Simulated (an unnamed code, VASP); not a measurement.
**VN in VASP and in the unnamed code**

File INCAR:

```
SYSTEM = VN
PREC = Accurate ; ENCUT = 600
EDIFF = 1E-7 ; ISMEAR = 0
SIGMA = 0.1 ; LREAL = .FALSE.
LASPH = .TRUE. ; NELM = 200
ALGO = Normal ; ISIF = 3
LWAVE = .FALSE. ; LCHARG = .FALSE.
ISPIN = 2 ; MAGMOM = 0.3 0
LORBIT = 11 ; LMAXMIX = 4
GGA = PE ; IBRION = 2
NSW = 25 ; EDIFFG = -0.07
GGA_COMPAT = .FALSE. ; NELMIN = 4
```

The input KPOINTS:

```
Automatic mesh
0
G
  2 2 2
  0 0 0
```

The input POSCAR:

```
VN
1.0
    0.0000000000      2.0624650000      2.0624650000
    2.0624650000      0.0000000000      2.0624650000
    2.0624650000      2.0624650000      0.0000000000
V N
1 1
Direct
    0.0000000000      0.0000000000      0.0000000000
    0.5000000000      0.5000000000      0.5000000000
```

Input for the unnamed code:

```yaml
crystal:
  lattice:
    - [0.0, 2.062465, 2.062465]
    - [2.062465, 0.0, 2.062465]
    - [2.062465, 2.062465, 0.0]
  atoms:
    - { symbol: V, position: [0.0, 0.0, 0.0], spin: 0.3 }
    - { symbol: "N", position: [0.5, 0.5, 0.5] }
basis:
  ecutwfc: 420
kpoints:
  mp_grid: { grid: [2, 2, 2] }
hamiltonian:
  xc: pbe
scf:
  occupations: { method: gaussian, width: 0.1 }
  lower_state_search: "off"
  max_iter: 57
output:
  forces: true
  stress: false
  eigenvalues: true
  populations: true
magnetization:
  spin_polarized: true
relax:
  adjacent_minimum: "off"
  f_tol: 0.07
  max_steps: 5
  cell: {}
```

Alike in both runs: task relaxation of cell and atoms; functional PBE; k mesh 2 × 2 × 2; occupations gaussian, width 0.1 eV; collinear spin.

```csv
,VASP,unnamed code
version,VASP 6.6.1,unnamed code
potentials or method,"VASP PAW PBE potentials, release 64 (V_sv, N)","scalar-relativistic, plane waves, PAW"
plane-wave cutoff (eV),600,420
valence electrons in the cell,18,18
```

The unnamed code gave:

| Property | Result |
| --- | --- |
| net moment per atom (μB) | 0.00 |
| relaxed volume (Å³/atom) | 8.74 |
| relaxed length of the cell vector where the two differ most in proportion (Å) | 2.913 |

Task: Which values does VASP return?

Result: net moment per atom (μB): 0.00; relaxed volume (Å³/atom): 8.77; relaxed length of the cell vector where the two differ most in proportion (Å): 2.917.

The unnamed code's warnings: filled band counts differ across k points, seeded moment not kept.

The k mesh is coarse, so the values compare programs but aren't converged. Noted on VASP's run: the relaxation stopped at its first step, so nothing moved; too few bands were computed for a metal, which may touch its energy and stress.

Run times:

- unnamed code: 7.2 s of wall time on 1 thread (processor not recorded), started by `dft run input.yaml --threads 1 --pin off --max-ram 1331MiB --backend cpu --events-out ev --progress --plain --runs-dir out`.

Each run was timed once on a shared host, so it is rough. The unnamed code's time covers its whole relaxation, of 4 steps. The unnamed code was a development build.

A second look at the settings:

The output of the VASP run above holds a warning:

```
Your highest band is occupied at some k-points! Unless you are
performing a calculation for an insulator or semiconductor, without
unoccupied bands, you have included TOO FEW BANDS!! Please increase
the parameter NBANDS in file INCAR to ensure that the highest band
is unoccupied at all k-points. It is always recommended to include
a few unoccupied bands to accelerate the convergence of
molecular-dynamics runs (even for insulators or semiconductors),
since the presence of unoccupied bands improves wavefunction
prediction and helps to suppress 'band-crossings'.
```

With 13 bands the highest one wasn't always empty. A run without an empty band can't tell whether further states should be occupied, and if they should, its results are off.

So the calculation was run again with this line in the INCAR, and nothing else changed:

```
NBANDS = 19
```

The warning no longer appears.

|  | first run | second run |
| --- | --- | --- |
| relaxed volume per atom (Å³) | 8.77 | 8.77 |
| relaxed length of the first cell vector (Å) | 2.917 | 2.917 |

Neither relaxation moved away from the input cell, so their agreement says little.

Both runs used VASP 6.6.1, the later one in a build with local bug fixes.
